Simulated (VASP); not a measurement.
# CsPbBr3: formation energy of a point defect, part 10 of 10

How easily does a point defect form in CsPbBr3? The host is relaxed first, then a supercell is run with and without the defect. The start is a cell from a database of measured crystal structures.

VASP 6.6.1, plane waves and PAW; the level of theory is named at each step.

So far. Step 6 (Reference B): The run ended after 8 ionic steps, 0.099 eV below its first step, once forces and stress met EDIFFG = -0.02. Step 6 (Reference B): Energy at zero smearing: -89.55452 eV.

## Step 12: Going on with the relaxation, charge -2

Level of this step: LDA, spin-polarised, with small moments to start from; plane waves and PAW (Pb, Cs_sv, Br, B) (VASP).

This cell carries charge -2, set by NELECT and balanced by a uniform background.

INCAR reads:

```
SYSTEM = Cs8BPb8Br24
PREC = Normal
ENCUT = 320
EDIFF = 1E-05
NELM = 120
ISMEAR = 0
SIGMA = 0.05
LREAL = Auto
ALGO = Fast
GGA = CA
NELECT = 277
NBANDS = 168
ISPIN = 2
MAGMOM = 0 0 0 0 0 0 0 0 0 0 0.6 0 0 0 0 0 0 0 0 0 0 0 0 0 0 0 0 0 0 0 0 0 0.6 0.6 0 0 0 0 0 0 0.6
LORBIT = 11
LWAVE = True
LCHARG = .FALSE.
NCORE = 4
LASPH = .TRUE.
IBRION = 2
NSW = 50
ISIF = 2
EDIFFG = -0.03
POTIM = 0.25
MAXMIX = 40
ISYM = 0
```

POSCAR reads:

```
Cs8BPb8Br24
1.0
   11.5461367596      0.0000000000      0.0000000000
    0.0000000000     11.5461367596      0.0000000000
    0.0000000000      0.0000000000     11.5461367596
Pb Cs Br B
8 8 24 1
Direct
    0.2543379012      0.2349696719      0.2501726001
    0.2454609822      0.2446356536      0.7746655726
    0.2487336907      0.7392562471      0.2764602118
    0.2450275494      0.7275849612      0.7727619137
    0.7111159252      0.2743902487      0.2774928713
    0.7591823125      0.2444877302      0.7547216985
    0.7397812925      0.7577235447      0.2740997574
    0.7426133792      0.7644181597      0.7592731235
    0.0054064547      0.9448512923      0.0136398759
    0.9934088114      0.0024672501      0.4877312995
    0.9852856298      0.5183668555      0.0070948789
    0.0150731270      0.5027472722      0.5063680366
    0.5226220513      0.9774870787      0.9941607087
    0.4925976065      0.0006135425      0.5058587975
    0.4942222048      0.5066000989      0.9918717514
    0.5174437446      0.5228280000      0.5044294851
    0.2232936593      0.3422918329      0.0108770084
    0.2142761618      0.2266129149      0.5140539645
    0.2564662982      0.7727488104      0.0192334137
    0.2329681768      0.7979949727      0.5197851435
    0.8069435135      0.1558566737      0.9972969759
    0.8404167000      0.2566783430      0.5127107753
    0.7529251628      0.7706416131      0.0102692302
    0.7769737577      0.6911870352      0.5139381387
    0.3093566501      0.9921747450      0.2206215802
    0.2689808894      0.9887678487      0.7611846680
    0.2864596323      0.4903522913      0.2949059580
    0.2930104884      0.4855308535      0.6966925090
    0.7002558303      0.0141496532      0.2662070685
    0.7454747576      0.9988696941      0.6624957221
    0.7550816688      0.5219584910      0.1816854123
    0.7197281410      0.4967097255      0.7404801717
    0.0077128688      0.1770827470      0.2108030091
    0.9997805768      0.3404273130      0.7766388729
    0.9926845845      0.7398515949      0.2338475219
    0.9930808067      0.7785239144      0.7355654906
    0.4938271331      0.2432846394      0.1349094269
    0.5025757149      0.2467570627      0.7716448501
    0.4957181168      0.7247991380      0.2224076895
    0.4923680338      0.7597528103      0.7110182294
    0.8694225637      0.2756238950      0.1323100870
```

KPOINTS reads:

```
Automatic mesh
0
Gamma
1 1 1
0 0 0
```

Potentials, in the order of the species: Pb, Cs_sv, Br and B (LDA family, release 64).

On the command line:

```
$ mpirun -np 4 vasp_gam
```

The program printed:

```text
[... set-up lines as in an earlier step ...]
 entering main loop
       N       E                     dE             d eps       ncg     rms          rms(c)
DAV:   1     0.236361295590E+04    0.23636E+04   -0.91699E+04   672   0.975E+02
DAV:   2     0.193532722765E+03   -0.21701E+04   -0.21103E+04  1008   0.224E+02
DAV:   3    -0.134145035273E+03   -0.32768E+03   -0.32517E+03   784   0.976E+01
DAV:   4    -0.144531193565E+03   -0.10386E+02   -0.10340E+02   768   0.204E+01
DAV:   5    -0.144765844596E+03   -0.23465E+00   -0.23433E+00   808   0.292E+00BRMIX: very serious problems
 the old and the new charge density differ
 old charge density:   275.00000 new  277.00000
    0.305E+01
RMM:   6    -0.138842726940E+03    0.59231E+01   -0.10165E+01   672   0.391E+00    0.186E+01
RMM:   7    -0.138450652711E+03    0.39207E+00   -0.77761E+00   674   0.333E+00    0.780E+00
RMM:   8    -0.138441852074E+03    0.88006E-02   -0.77169E-01   679   0.131E+00    0.421E+00
RMM:   9    -0.138375888425E+03    0.65964E-01   -0.22936E-01   678   0.761E-01    0.189E+00
[...]
RMM:  19    -0.138376640907E+03    0.19175E-04   -0.36224E-05   442   0.947E-03    0.292E-02
RMM:  20    -0.138376662482E+03   -0.21574E-04   -0.24636E-05   419   0.766E-03    0.825E-03
RMM:  21    -0.138376664242E+03   -0.17603E-05   -0.49473E-06   351   0.314E-03
   1 F= -.13837666E+03 E0= -.13836689E+03  d E =-.138377E+03  mag=     0.6105
[... from here on, the cycles between the ionic steps are left out ...]
   2 F= -.13840312E+03 E0= -.13839331E+03  d E =-.264544E-01  mag=     0.6139
   5 F= -.13859386E+03 E0= -.13858246E+03  d E =-.217200E+00  mag=     0.4944
   9 F= -.13878286E+03 E0= -.13877139E+03  d E =-.172676E+00  mag=     0.4784
  13 F= -.13899191E+03 E0= -.13898144E+03  d E =-.712015E-01  mag=     0.5622
  17 F= -.13917334E+03 E0= -.13916400E+03  d E =-.106911E+00  mag=     0.6539
  21 F= -.13926881E+03 E0= -.13926141E+03  d E =-.442838E-01  mag=     0.7553
  25 F= -.13933672E+03 E0= -.13933091E+03  d E =-.679100E-01  mag=     0.8228
  29 F= -.13945177E+03 E0= -.13944745E+03  d E =-.115043E+00  mag=     0.8772
  33 F= -.13955119E+03 E0= -.13954686E+03  d E =-.303604E-01  mag=     0.8763
  37 F= -.13971540E+03 E0= -.13971156E+03  d E =-.453922E-01  mag=     0.8933
  41 F= -.13981255E+03 E0= -.13980930E+03  d E =-.294785E-01  mag=     0.9131
  45 F= -.13988857E+03 E0= -.13988557E+03  d E =-.171372E-01  mag=     0.9214
  49 F= -.13993444E+03 E0= -.13993114E+03  d E =-.118401E-01  mag=     0.9122
  50 F= -.13994417E+03 E0= -.13994079E+03  d E =-.215675E-01  mag=     0.9087
[...]
writing wavefunctions
```

Run time: 18 min. Hardware: 4 MPI ranks of AMD EPYC 7R43, shared host; peak memory 0.83 GiB.

Parts of OUTCAR (step 12):

```text
 ion  position               nearest neighbor table
   1  0.254  0.235  0.250-  25 2.89  33 2.96  27 3.02  17 3.05  37 3.07  18 3.08
   2  0.245  0.245  0.775-  17 2.96  38 2.97  26 2.97  28 2.97  18 3.04  34 3.04
   3  0.249  0.739  0.276-  20 2.90  27 2.91  39 2.92  19 3.00  35 3.00  25 3.07
   4  0.245  0.728  0.773-  19 2.90  40 2.97  28 2.98  36 3.00  26 3.03  20 3.04
   5  0.711  0.274  0.277-  41 2.48  29 3.01  37 3.02  22 3.11  31 3.11
   6  0.759  0.244  0.755-  22 2.95  32 2.95  38 2.97  34 3.00  21 3.03  30 3.03
   7  0.740  0.758  0.274-  39 2.91  24 2.91  31 2.93  35 2.96  29 3.00  23 3.05
   8  0.743  0.764  0.759-  23 2.90  36 2.91  30 2.93  40 2.94  24 2.98  32 3.11
   9  0.005  0.945  0.014-
  10  0.993  0.002  0.488-
  11  0.985  0.518  0.007-
  12  0.015  0.503  0.506-
  13  0.523  0.977  0.994-
  14  0.493  0.001  0.506-
  15  0.494  0.507  0.992-
[...]
40  0.492  0.760  0.711-   8 2.94   4 2.97
  41  0.869  0.276  0.132-  33 2.16  21 2.21   5 2.48

 spin component 1
 k-point     1 :       0.0000    0.0000    0.0000
  band No.  band energies     occupation
    ...
    136       0.1695      1.00000
    137       0.7161      1.00000
    138       2.4278      1.00000
    139       2.6245      0.95454
    140       2.8751      0.00000
    141       2.8845      0.00000
    142       2.9403      0.00000
    143       3.0017      0.00000
    144       3.0534      0.00000
    145       3.1205      0.00000
    ...

 spin component 2
 k-point     1 :       0.0000    0.0000    0.0000
  band No.  band energies     occupation
    ...
    134      -0.1786      1.00000
    135      -0.0095      1.00000
    136       0.1761      1.00000
    137       0.7614      1.00000
    138       2.5080      1.00000
    139       2.7441      0.04546
    140       2.9160      0.00000
    141       2.9363      0.00000
    142       2.9762      0.00000
    143       3.0249      0.00000
    ...

  Total        3.6270283     12.2250503      4.0697657     -0.1943648     -1.9376143      1.0574366
  in kB        3.7752997     12.7248053      4.2361360     -0.2023104     -2.0168232      1.1006642
  external PRESSURE =       6.9120804 kB  Pullay stress =       0.0000000 kB

 POSITION                                       TOTAL-FORCE (eV/Angst)
 -----------------------------------------------------------------------------------
      3.28200      2.93104      2.62126        -0.000800      0.004667      0.025021
      2.84699      2.93665      8.80960        -0.000862      0.086402      0.001535
      2.89782      8.54292      3.05128         0.003963     -0.002731     -0.047237
      3.26964      8.56955      8.72040         0.018314     -0.101547      0.022021
      7.93981      2.92915      3.51385         0.163830     -0.095703     -0.180792
      9.03607      2.80827      8.65041        -0.003984      0.040997      0.028192
      8.35235      8.55956      3.08019        -0.012232      0.081500      0.002959
      8.68158      8.63052      8.63006         0.027828     -0.017826      0.019249
      0.43250     10.99530     11.50016        -0.002621     -0.003185      0.030301
     11.10146      0.01043      5.33488        -0.032580     -0.015133     -0.012495
     10.99435      6.17497      0.16240        -0.009223      0.039070     -0.016369
      0.81944      6.05654      6.06938         0.011976      0.010735     -0.014503
      6.03467     11.43111     11.42134         0.021629      0.022587     -0.005329
      5.16573      0.27562      6.05067         0.013549     -0.001965     -0.020103
[...]
-----------------------------------------------------------------------------------
    total drift:                               -0.037633     -0.000872      0.015781

  FREE ENERGIE OF THE ION-ELECTRON SYSTEM (eV)
  ---------------------------------------------------
  free  energy   TOTEN  =      -139.9441651965 eV

  energy  without entropy=     -139.9374076644  energy(sigma->0) =     -139.94078643

 magnetization (x)
# of ion       s       p       d       tot
------------------------------------------
    1        0.000   0.044   0.001   0.045
    2        0.001   0.073   0.001   0.074
    3        0.000   0.033   0.000   0.034
    4        0.001   0.165   0.001   0.168
    5        0.001   0.022   0.002   0.025
    6        0.000   0.004   0.001   0.004
    7       -0.000   0.002   0.000   0.002
    8        0.000   0.016   0.000   0.016
    9        0.000   0.000   0.000   0.000
   10       -0.000  -0.000   0.000   0.000
   11        0.000  -0.000   0.000   0.000
   12       -0.000  -0.000   0.001   0.001
   13        0.000   0.000   0.001   0.002
[...]
--------------------------------------------------
tot          0.028   0.474   0.028   0.530

[... 5 parts as in an earlier step ...]

[... 5 further parts left out ...]
[key lines of the parts left out:]
E-fermi :   2.6843
```

The relaxation used up its NSW steps before the forces met EDIFFG.

## Step 13: Summary of results

```json
{
  "result": "none"
}
```

**Reading.** The session ends without its result: «relax the defect» used up its steps; «relax the defect» at charge -1 used up its steps; «relax the defect» at charge -2 used up its steps.

## Going back to the unfinished relaxation

The relaxation in step 12 stopped after 50 ionic steps without meeting its force threshold of 0.03 eV/Å, because NSW = 50 allowed no more. The sign is a missing line: its log doesn't end with «reached required accuracy». So its last structure isn't yet a minimum, and its CONTCAR becomes the POSCAR of a further run.

The first run and the new tries:

| run | outcome | wall time |
| --- | --- | --- |
| first run | not converged after 50 ionic steps | 18 min |
| a restart from CONTCAR | converged after 194 ionic steps | 69 min |

The first run was on 4 MPI ranks of AMD EPYC 7R43 (Zen 3), shared host. The rerun used another build of VASP 6.6.1, on 8 MPI ranks of AMD EPYC (Zen 3) in a virtual machine, shared host. The input that worked differs from the first in these lines:

```diff
-NSW = 50
+NSW = 200
```

Started by `mpirun -np 8 vasp_gam`, it ends with:

```text
RMM:   2    -0.140413314695E+03   -0.22578E-03   -0.22873E-03   672   0.962E-02    0.365E-02
RMM:   3    -0.140413343804E+03   -0.29109E-04   -0.26383E-04   676   0.344E-02    0.268E-02
RMM:   4    -0.140413348741E+03   -0.49365E-05   -0.59412E-05   564   0.142E-02
 194 F= -.14041335E+03 E0= -.14041335E+03  d E =-.953723E-03  mag=     1.0000
 curvature:  -6.14 expect dE=-0.912E-03 dE for cont linesearch -0.442E-04
 trial: gam= 0.11939 g(F)=  0.149E-03 g(S)=  0.000E+00 ort = 0.103E-03 (trialstep = 0.231E+01)
 search vector abs. value=  0.194E-03
 reached required accuracy - stopping structural energy minimisation
 writing wavefunctions
```

Among its results: energy -140.4133 eV; gap 0.297 eV; pressure 0.77 GPa; moment of the cell 1.000 μB. The further steps changed the free energy by -469.2 meV for the cell. Wherever the unfinished run's energy is used above, it is off by that much.

[Lines on the potential files, build, host, timing and source positions are cut from VASP's logs without a mark.]

[Logs are printed without paths, hosts, clocks, repeated set-up lines and the standing remarks that a program may print on its own settings, such as how far it seeks lower states.]

[Hosts, paths, dates, database ids (printed as entryN), source tags and the programs' standing remarks are cut or masked in the printed files.]

[In band tables of VASP the shares of atoms and orbitals are scaled to a sum of 1 inside the atoms' spheres.]

[Runs that stopped without an error message from VASP are left out.]
